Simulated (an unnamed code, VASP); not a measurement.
**Cross-check of TiPt (Pt-Ti stack, (100) layers) between VASP and the unnamed code**

Wanted: the spread between two codes on one cell, functional and k mesh. The cell is taken from a series of runs on this material, whose earlier steps may have relaxed, scaled, displaced or heated it; both programs get it as it stands.

Calculated with the unnamed code; plane waves, with VASP 6.6.1 beside it; PBEsol.

**1. The structure**

The cell holds 2 atoms: 1 Pt and 1 Ti. Cell: a = 2.748 Å, b = 2.748 Å, c = 27.933 Å, α = 90.0°, β = 90.0°, γ = 90.0°. It derives from TiPt. Vacuum lies along c.

Coordinates:

```
Pt Ti
1.0
     2.74809    0.00000    0.00000
     0.00000    2.74809    0.00000
     0.00000    0.00000   27.93326
Pt Ti
1 1
Cartesian
  0.0000 0.0000 5.6636
  1.3740 1.3740 7.4030
```

**2. VASP: zone-centre phonons, PBEsol**

Second derivatives magnify differences that forces hide, and they need a tight electronic threshold.

Lines of VASP's logs that name or quote its potential files are left out.

INCAR reads:

```
SYSTEM = TiPt
PREC = Accurate
ENCUT = 500
EDIFF = 1E-08
NELM = 120
ISMEAR = -1
SIGMA = 0.1
LREAL = .FALSE.
ALGO = Normal
GGA = PS
NBANDS = 17
LASPH = .TRUE.
LORBIT = 11
LWAVE = .FALSE.
LCHARG = .FALSE.
ISIF = 2
LDIPOL = .TRUE.
IDIPOL = 3
DIPOL = 0.5 0.5 0.234
LVHAR = .TRUE.
IBRION = 8
GGA_COMPAT = .FALSE.
NELMDL = -8
```

POSCAR reads:

```
TiPt
1.0
    2.7480922330      0.0000000000      0.0000000000
    0.0000000000      2.7480922330      0.0000000000
    0.0000000000      0.0000000000     27.9332573082
Pt Ti
1 1
Direct
    0.0000000000      0.0000000000      0.2027543643
    0.5000000000      0.5000000000      0.2650260258
```

KPOINTS reads:

```
Automatic mesh
0
Gamma
20 20 1
0 0 0
```

PAW data sets: Pt and Ti_sv (PBE family, release 64).

Started as:

```console
$ export OMP_NUM_THREADS=4
$ mpirun -np 1 vasp_std
```

Numbers of over 12 decimals in the logs are rounded to 6 here.

Log:

```text
[banner, memory and clock lines left out]
running    1 mpi-ranks, on    1 nodes
 distrk:  each k-point on    1 cores,    1 groups
 distr:  one band on    1 cores,    1 groups
 Offloading initialized ...    1 GPUs detected
 POSCAR found type information on POSCAR PtTi
 POSCAR found :  2 types and       2 ions
|                                                                             |
|               ----> ADVICE to this user running VASP <----                  |
|                                                                             |
|     You enforced a specific xc type in the INCAR file but a different       |
|     [... a line on the potential file left out ...]
|     I HOPE YOU KNOW WHAT YOU ARE DOING!                                     |
|                                                                             |

 LDA part: xc-table for (Slater+PW92), standard interpolation
 POSCAR, INCAR and KPOINTS ok, starting setup
 FFT: planning ... GRIDC
 FFT: planning ... GRID_SOFT
 FFT: planning ... GRID
 WAVECAR not read
 entering main loop
       N       E                     dE             d eps       ncg     rms          rms(c)
DAV:   1     0.143430007142E+03    0.14343E+03   -0.10312E+04  2772   0.994E+02
DAV:   2    -0.338135655922E+00   -0.14377E+03   -0.13967E+03  3076   0.247E+02
DAV:   3    -0.157148247769E+02   -0.15377E+02   -0.15076E+02  3933   0.724E+01
DAV:   4    -0.163305308734E+02   -0.61571E+00   -0.61358E+00  2840   0.139E+01
DAV:   5    -0.163559664896E+02   -0.25436E-01   -0.25426E-01  3393   0.254E+00
DAV:   6    -0.163561705729E+02   -0.20408E-03   -0.20407E-03  2850   0.244E-01
DAV:   7    -0.163561761427E+02   -0.55698E-05   -0.55700E-05  3468   0.376E-02
DAV:   8    -0.163561762256E+02   -0.82904E-07   -0.83152E-07  2858   0.380E-03    0.131E+01
DAV:   9    -0.148130553141E+02    0.15431E+01   -0.56431E+00  2561   0.232E+01    0.506E+00
DAV:  10    -0.157180261294E+02   -0.90497E+00   -0.91445E+00  2837   0.200E+01    0.702E+00
DAV:  11    -0.145456471018E+02    0.11724E+01   -0.53641E+00  3022   0.141E+01    0.109E+00
DAV:  12    -0.145459708523E+02   -0.32375E-03   -0.10133E-01  2645   0.266E+00    0.672E-01
DAV:  13    -0.145436891323E+02    0.22817E-02   -0.15493E-02  2865   0.105E+00    0.269E-01
DAV:  14    -0.145430870604E+02    0.60207E-03   -0.68504E-03  2709   0.439E-01    0.879E-02
[...]
DAV:  24    -0.145440904964E+02   -0.11145E-04   -0.35377E-07  2553   0.168E-03    0.567E-04
DAV:  25    -0.145440974193E+02   -0.69228E-05   -0.34593E-07  2465   0.140E-03    0.509E-04
DAV:  26    -0.145440991565E+02   -0.17372E-05   -0.66985E-08  2345   0.116E-03    0.133E-04
DAV:  27    -0.145440998746E+02   -0.71818E-06   -0.18308E-08  2085   0.337E-04    0.106E-04
DAV:  28    -0.145441000964E+02   -0.22182E-06   -0.59702E-09  2062   0.246E-04    0.545E-05
DAV:  29    -0.145441001413E+02   -0.44813E-07   -0.94517E-10  1910   0.128E-04    0.205E-05
DAV:  30    -0.145441001619E+02   -0.20629E-07   -0.47214E-10  1783   0.614E-05    0.125E-05
DAV:  31    -0.145441001653E+02   -0.34488E-08   -0.64798E-11  1334   0.359E-05
   1 F= -.14544100E+02 E0= -.14482637E+02  d E =-.122926E+00
 Linear response reoptimize wavefunctions to high precision
DAV:   1    -0.145441001658E+02   -0.42746E-09   -0.31163E-11  1771   0.224E-05
DAV:   2    -0.145441001658E+02    0.00000E+00   -0.30559E-12  1256   0.903E-06
 Linear response DOF=            4
 Linear response progress:
  Degree of freedom:   1/  4
       N       E                     dE             d eps       ncg     rms          rms(c)
RMM:   1    -0.234884762485E+00   -0.23488E+00   -0.21957E-01  8656   0.285E+00
RMM:   2    -0.235084913441E+00   -0.20015E-03   -0.19608E-02  8241   0.719E-01    0.125E-01
RMM:   3    -0.234635433499E+00    0.44948E-03   -0.95598E-04  8137   0.178E-01    0.745E-02
RMM:   4    -0.234442182846E+00    0.19325E-03   -0.91961E-04  8527   0.144E-01    0.210E-02
RMM:   5    -0.234446956485E+00   -0.47736E-05   -0.72455E-05  8831   0.440E-02    0.166E-02
RMM:   6    -0.234440397068E+00    0.65594E-05   -0.18963E-05  8799   0.217E-02    0.118E-02
RMM:   7    -0.234401194796E+00    0.39202E-04   -0.14025E-05  8478   0.198E-02    0.108E-03
RMM:   8    -0.234394636526E+00    0.65583E-05   -0.15275E-06  9592   0.668E-03    0.515E-04
RMM:   9    -0.234389341559E+00    0.52950E-05   -0.29232E-07 10059   0.277E-03    0.171E-04
RMM:  10    -0.234388524310E+00    0.81725E-06    0.28328E-07 10087   0.113E-03    0.968E-05
RMM:  11    -0.234388317865E+00    0.20645E-06    0.53146E-09 10323   0.470E-04    0.592E-05
RMM:  12    -0.234388237223E+00    0.80642E-07    0.16695E-07 10355   0.230E-04    0.164E-05
RMM:  13    -0.234388248126E+00   -0.10903E-07   -0.56739E-08 10483   0.109E-04    0.844E-06
RMM:  14    -0.234388275769E+00   -0.27643E-07    0.68383E-08 10705   0.537E-05    0.236E-06
RMM:  15    -0.234388276471E+00   -0.70187E-09   -0.81090E-09 10618   0.272E-05    0.113E-06
 first order change of Fermi-energy   0.63841E-03
 force on displaced ion       1 direction 1 :  -3.524   0.000  -0.023
 Linear response progress:
  Degree of freedom:   2/  4
       N       E                     dE             d eps       ncg     rms          rms(c)
RMM:   1    -0.328059378571E+00   -0.32806E+00   -0.25891E-01  4159   0.580E+00
[...]
RMM:   4    -0.301782791065E+00    0.18235E+00   -0.11328E-01  4753   0.218E+00    0.278E-01
RMM:   5    -0.298474683958E+00    0.33081E-02   -0.44863E-03  4331   0.389E-01    0.947E-02
RMM:   6    -0.298941255580E+00   -0.46657E-03   -0.87241E-04  4524   0.150E-01    0.537E-02
RMM:   7    -0.299432476278E+00   -0.49122E-03   -0.24668E-04  4425   0.919E-02    0.134E-02
RMM:   8    -0.299596854484E+00   -0.16438E-03   -0.50359E-05  5085   0.381E-02    0.697E-03
RMM:   9    -0.299766111162E+00   -0.16926E-03   -0.13177E-05  4753   0.206E-02    0.289E-03
RMM:  10    -0.299787581622E+00   -0.21470E-04   -0.51812E-06  5124   0.987E-03    0.225E-03
RMM:  11    -0.299858288423E+00   -0.70707E-04   -0.10059E-05  4900   0.856E-03    0.917E-04
RMM:  12    -0.299858215256E+00    0.73167E-07   -0.77418E-07  5086   0.400E-03    0.587E-04
RMM:  13    -0.299851775199E+00    0.64401E-05   -0.32373E-06  5082   0.306E-03    0.450E-04
RMM:  14    -0.299846439004E+00    0.53362E-05   -0.19720E-06  5244   0.163E-03    0.285E-04
[...]
RMM:  19    -0.299838475411E+00   -0.10238E-06    0.16093E-07  5203   0.141E-04    0.169E-05
RMM:  20    -0.299838693189E+00   -0.21778E-06    0.93363E-08  5299   0.786E-05    0.141E-05
RMM:  21    -0.299839201966E+00   -0.50878E-06    0.18423E-08  5157   0.546E-05    0.846E-06
RMM:  22    -0.299839692186E+00   -0.49022E-06   -0.27917E-09  5294   0.340E-05    0.581E-06
RMM:  23    -0.299840080466E+00   -0.38828E-06   -0.55685E-09  5148   0.240E-05    0.268E-06
RMM:  24    -0.299840154755E+00   -0.74288E-07    0.61179E-09  5694   0.125E-05    0.115E-06
RMM:  25    -0.299840192713E+00   -0.37958E-07   -0.27195E-10  5087   0.792E-06    0.667E-07
RMM:  26    -0.299840191501E+00    0.12119E-08    0.20536E-09  5236   0.462E-06    0.313E-07
 first order change of Fermi-energy   0.24600E+01
 force on displaced ion       1 direction 3 :   0.000  -0.000   9.491
 Linear response progress:
  Degree of freedom:   3/  4
       N       E                     dE             d eps       ncg     rms          rms(c)
RMM:   1    -0.512941696314E+00   -0.51294E+00    0.40540E+01  4166   0.148E+02
RMM:   2    -0.488919374486E+00    0.24022E-01   -0.26280E-01  7157   0.389E+00    0.267E-01
RMM:   3    -0.486949556857E+00    0.19698E-02   -0.21616E-02  7905   0.948E-01    0.124E-01
RMM:   4    -0.487745047210E+00   -0.79549E-03   -0.11837E-02  9427   0.428E-01    0.222E-02
RMM:   5    -0.488506021149E+00   -0.76097E-03   -0.71302E-04  9176   0.142E-01    0.350E-02
RMM:   6    -0.488891573782E+00   -0.38555E-03   -0.22042E-04  8530   0.689E-02    0.971E-03
RMM:   7    -0.489397944913E+00   -0.50637E-03   -0.30005E-05  9418   0.323E-02    0.275E-03
RMM:   8    -0.489330964464E+00    0.66980E-04   -0.10804E-05  9795   0.149E-02    0.155E-03
RMM:   9    -0.489367921355E+00   -0.36957E-04   -0.22307E-06  9930   0.631E-03    0.561E-04
RMM:  10    -0.489379023479E+00   -0.11102E-04   -0.24686E-06 10250   0.287E-03    0.184E-04
RMM:  11    -0.489384876547E+00   -0.58531E-05   -0.53911E-07  9685   0.157E-03    0.655E-05
RMM:  12    -0.489383456228E+00    0.14203E-05   -0.30170E-07 10655   0.897E-04    0.268E-05
RMM:  13    -0.489384518716E+00   -0.10625E-05   -0.12065E-07 10234   0.547E-04    0.939E-06
RMM:  14    -0.489384623451E+00   -0.10473E-06   -0.13587E-07 10665   0.365E-04    0.551E-06
RMM:  15    -0.489384818074E+00   -0.19462E-06   -0.17480E-07 10497   0.263E-04    0.376E-06
RMM:  16    -0.489384953107E+00   -0.13503E-06   -0.12735E-07 10520   0.197E-04    0.327E-06
RMM:  17    -0.489385035860E+00   -0.82752E-07   -0.86022E-08  9381   0.155E-04    0.304E-06
RMM:  18    -0.489384880461E+00    0.15540E-06   -0.79635E-08  9189   0.124E-04    0.395E-06
RMM:  19    -0.489384920434E+00   -0.39973E-07   -0.57711E-08  9587   0.992E-05    0.286E-06
RMM:  20    -0.489384931657E+00   -0.11223E-07   -0.50857E-08  9386   0.811E-05    0.193E-06
RMM:  21    -0.489384975629E+00   -0.43972E-07   -0.32434E-08  8815   0.673E-05    0.280E-07
RMM:  22    -0.489384967766E+00    0.78627E-08   -0.32893E-08  7830   0.546E-05    0.727E-07
 first order change of Fermi-energy  -0.23765E-02
 force on displaced ion       2 direction 1 :  -3.553   0.000  -0.027
 Linear response progress:
  Degree of freedom:   4/  4
       N       E                     dE             d eps       ncg     rms          rms(c)
RMM:   1    -0.863678703897E+00   -0.86368E+00    0.22022E+01  2286   0.137E+02
RMM:   2    -0.910412107457E+00   -0.46733E-01   -0.22700E-01  3945   0.386E+00    0.131E+00
RMM:   3    -0.116502781866E+01   -0.25462E+00   -0.40579E-01  4128   0.393E+00    0.449E+00
RMM:   4    -0.850510071496E+00    0.31452E+00   -0.15819E-01  4147   0.306E+00    0.417E-01
RMM:   5    -0.848606338446E+00    0.19037E-02   -0.23334E-02  4520   0.891E-01    0.103E-01
RMM:   6    -0.850643557317E+00   -0.20372E-02   -0.50532E-03  4812   0.332E-01    0.542E-02
RMM:   7    -0.852077460148E+00   -0.14339E-02   -0.11877E-03  4726   0.164E-01    0.231E-02
RMM:   8    -0.852985327824E+00   -0.90787E-03   -0.24239E-04  4894   0.753E-02    0.894E-03
RMM:   9    -0.853401602427E+00   -0.41627E-03   -0.75103E-05  4855   0.375E-02    0.449E-03
RMM:  10    -0.853578676880E+00   -0.17707E-03   -0.21877E-05  4745   0.201E-02    0.225E-03
RMM:  11    -0.853591702694E+00   -0.13026E-04   -0.11864E-05  4897   0.127E-02    0.116E-03
RMM:  12    -0.853556539928E+00    0.35163E-04   -0.45580E-06  5070   0.790E-03    0.815E-04
RMM:  13    -0.853550390027E+00    0.61499E-05   -0.73380E-09  5013   0.506E-03    0.548E-04
RMM:  14    -0.853539904560E+00    0.10485E-04    0.36285E-06  5029   0.370E-03    0.257E-04
[...]
RMM:  22    -0.853521729374E+00   -0.12112E-05    0.89975E-07  5025   0.271E-04    0.631E-06
RMM:  23    -0.853522389279E+00   -0.65990E-06    0.73929E-07  5018   0.213E-04    0.250E-06
RMM:  24    -0.853522609326E+00   -0.22005E-06    0.63551E-07  5378   0.169E-04    0.311E-06
RMM:  25    -0.853522674425E+00   -0.65098E-07    0.54347E-07  5455   0.135E-04    0.404E-06
RMM:  26    -0.853522676147E+00   -0.17220E-08    0.46557E-07  5015   0.109E-04    0.607E-06
RMM:  27    -0.853522619622E+00    0.56525E-07    0.35497E-07  4570   0.912E-05    0.627E-06
RMM:  28    -0.853522616371E+00    0.32507E-08    0.30326E-07  4570   0.769E-05    0.569E-06
RMM:  29    -0.853522608562E+00    0.78088E-08    0.25228E-07  4016   0.629E-05    0.675E-06
 first order change of Fermi-energy   0.28383E+01
 force on displaced ion       2 direction 3 :   0.000  -0.000 -30.009
 Linear response finished
```

From OUTCAR (step 2):

```text
ion  position               nearest neighbor table
   1  0.000  0.000  0.203-   2 2.61   2 2.61   2 2.61   2 2.61
   2  0.500  0.500  0.265-   1 2.61   1 2.61   1 2.61   1 2.61

  LATTYP: Found a simple tetragonal cell.
 ALAT       =     2.7480922330
 C/A-ratio  =    10.1645996349

 Subroutine GETGRP returns: Found  8 space group operations
 (whereof  8 operations were pure point group operations)

The static configuration has the point symmetry C_4v.

 Found     66 irreducible k-points:

   k-points           NKPTS =     66   k-points in BZ     NKDIM =     66   number of bands    NBANDS=     17

   dimension x,y,z NGX =    20 NGY =   20 NGZ =  210
   dimension x,y,z NGXF=    40 NGYF=   40 NGZF=  420

   ENCUT  =  500.0 eV  36.75 Ry    6.06 a.u.   5.01  5.01 50.93*2*pi/ulx,y,z

   NELECT =      22.0000    total number of electrons

 k-points in reciprocal lattice and weights: Automatic mesh
   0.00000000  0.00000000  0.00000000       0.003
   0.05000000  0.00000000  0.00000000       0.010
   0.10000000  0.00000000  0.00000000       0.010
   0.15000000  0.00000000  0.00000000       0.010
   0.20000000  0.00000000  0.00000000       0.010
   0.25000000  0.00000000  0.00000000       0.010
   0.30000000  0.00000000  0.00000000       0.010
   0.35000000  0.00000000  0.00000000       0.010
   0.40000000  0.00000000  0.00000000       0.010
[...]
0.50000000  0.45000000  0.00000000       0.010
   0.50000000  0.50000000  0.00000000       0.003

 dipolmoment           0.000000      0.000000     -0.012727 electrons x Angstroem

 average (electrostatic) potential at core
       1 -76.2735       2 -83.1710

  Total       -0.2224016     -0.2224016      0.3494355      0.0000000      0.0000000      0.0000000
  in kB       -1.6891351     -1.6891351      2.6539539      0.0000000      0.0000000      0.0000000
  external PRESSURE =      -0.2414388 kB  Pullay stress =       0.0000000 kB

  energy-cutoff  :      500.00
  volume of cell :      210.95
      direct lattice vectors                 reciprocal lattice vectors
     2.748092233  0.000000000  0.000000000     0.363888805  0.000000000  0.000000000
     0.000000000  2.748092233  0.000000000     0.000000000  0.363888805  0.000000000
     0.000000000  0.000000000 27.933257308     0.000000000  0.000000000  0.035799620

 POSITION                                       TOTAL-FORCE (eV/Angst)
 -----------------------------------------------------------------------------------
      0.00000      0.00000      5.66359        -0.000000      0.000000     -0.214346
      1.37405      1.37405      7.40304         0.000000      0.000000      0.214346
 -----------------------------------------------------------------------------------
    total drift:                                0.000000     -0.000000      0.000340

 Eigenvectors and eigenvalues of the dynamical matrix
 ----------------------------------------------------

   1 f  =   12.536291 THz    78.767837 2PiTHz  418.165643 cm-1    51.845909 meV
             X         Y         Z           dx          dy          dz
      0.000000  0.000000  5.663590     0.000000    0.000000   -0.151687
      1.374046  1.374046  7.403040     0.000000    0.000000    0.988429

   2 f  =    4.748687 THz    29.836877 2PiTHz  158.399132 cm-1    19.638981 meV
             X         Y         Z           dx          dy          dz
      0.000000  0.000000  5.663590    -0.442482    0.000000    0.000000
      1.374046  1.374046  7.403040     0.896777    0.000000    0.000000

   3 f  =    4.748687 THz    29.836877 2PiTHz  158.399132 cm-1    19.638981 meV
             X         Y         Z           dx          dy          dz
      0.000000  0.000000  5.663590     0.000000   -0.442482    0.000000
      1.374046  1.374046  7.403040     0.000000    0.896777    0.000000

   4 f/i=    0.007643 THz     0.048024 2PiTHz    0.254950 cm-1     0.031610 meV
             X         Y         Z           dx          dy          dz
      0.000000  0.000000  5.663590     0.896777    0.000000    0.000000
      1.374046  1.374046  7.403040     0.442482    0.000000    0.000000

   5 f/i=    0.007643 THz     0.048024 2PiTHz    0.254950 cm-1     0.031610 meV
             X         Y         Z           dx          dy          dz
      0.000000  0.000000  5.663590    -0.000000   -0.896777   -0.000000
      1.374046  1.374046  7.403040    -0.000000   -0.442482   -0.000000

   6 f/i=    3.983941 THz    25.031842 2PiTHz  132.889980 cm-1    16.476250 meV
             X         Y         Z           dx          dy          dz
      0.000000  0.000000  5.663590     0.000000    0.000000    0.988429
      1.374046  1.374046  7.403040     0.000000    0.000000    0.151687

 ELASTIC MODULI CONTR FROM IONIC RELAXATION (kBar)
 Direction    XX          YY          ZZ          XY          YZ          ZX
 --------------------------------------------------------------------------------
 XX        -369.5834   -369.5834   -349.2205      0.0000      0.0000      0.0000
 YY        -369.5834   -369.5834   -349.2205      0.0000      0.0000      0.0000
 ZZ        -349.2205   -349.2205   -329.9795      0.0000      0.0000      0.0000
 XY           0.0000      0.0000      0.0000      0.0000      0.0000      0.0000
 YZ           0.0000      0.0000      0.0000      0.0000    -60.7217     -0.0000
 ZX           0.0000      0.0000      0.0000      0.0000     -0.0000    -88.4912
 --------------------------------------------------------------------------------

 vacuum level on the upper side and lower side of the slab         2.092         2.397
```

Energies printed during the response cycles are not total energies of the cell. The PAW data sets were made with PBE, which is usual practice but a small mismatch for other functionals.

**Correction: the dipole correction in a response run**

The input of VASP's phonon run in step 2 combines linear response (IBRION = 8) with the dipole correction (LDIPOL). VASP doesn't warn of that, but in this version the combination can spoil the modes that move atoms along the normal. The modes show it: a free slab can be moved in any direction at no cost, so three of them must be zero, yet only two lie within 10 cm⁻¹ of zero.

The rerun leaves the dipole correction out. Changes to INCAR:

```diff
-LDIPOL = .TRUE.
-IDIPOL = 3
-DIPOL = 0.5 0.5 0.234
-LVHAR = .TRUE.
```

VASP rounds the bands to 32 for these ranks. The runs of the test:

| run | LDIPOL |
| --- | --- |
| first run | on |
| rerun | off |
| finite displacements | on |

The modes in cm⁻¹, with imaginary ones negative and each column sorted, so that a row need not be the same vibration throughout:

| no. | first run | rerun | finite displacements |
| --- | --- | --- | --- |
| 1 | -132.9 | -0.3 | -0.2 |
| 2 | -0.3 | -0.3 | -0.2 |
| 3 | -0.3 | 0.0 | 0.0 |
| 4 | 158.4 | 158.4 | 158.1 |
| 5 | 158.4 | 158.4 | 158.1 |
| 6 | 418.2 | 244.7 | 244.4 |

Finite displacements (IBRION = 6) are an independent check, and do work with the dipole correction. Row by row, the rerun and that check differ by at most 0.3 cm⁻¹. The first run was on 1 × NVIDIA H100 80GB HBM3 (shared with other runs) with 1 MPI rank × 4 threads of AMD EPYC 7R13 (Zen 3), shared host. The new runs used another build of VASP 6.6.1, on 16 MPI ranks of AMD EPYC (Zen 4) in a virtual machine, shared host.

Row by row, the first run and the rerun differ most at no. 1 (-132.9 against -0.3 cm⁻¹) and no. 6 (418.2 against 244.7 cm⁻¹). These values supersede the first ones. Other numbers and conclusions above still rest on the first settings, and may be off too.

(Part 1 of 2 ends here.)

[Lines on the potential files, build, host, timing and source positions are cut from VASP's logs without a mark.]

[Logs are printed without paths, hosts, clocks, repeated set-up lines and the standing remarks that a program may print on its own settings, such as how far it seeks lower states.]

[Hosts, paths, dates, database ids (printed as entryN), source tags and the programs' standing remarks are cut or masked in the printed files.]

[VASP runs that did not converge can be left out without a line of their own.]
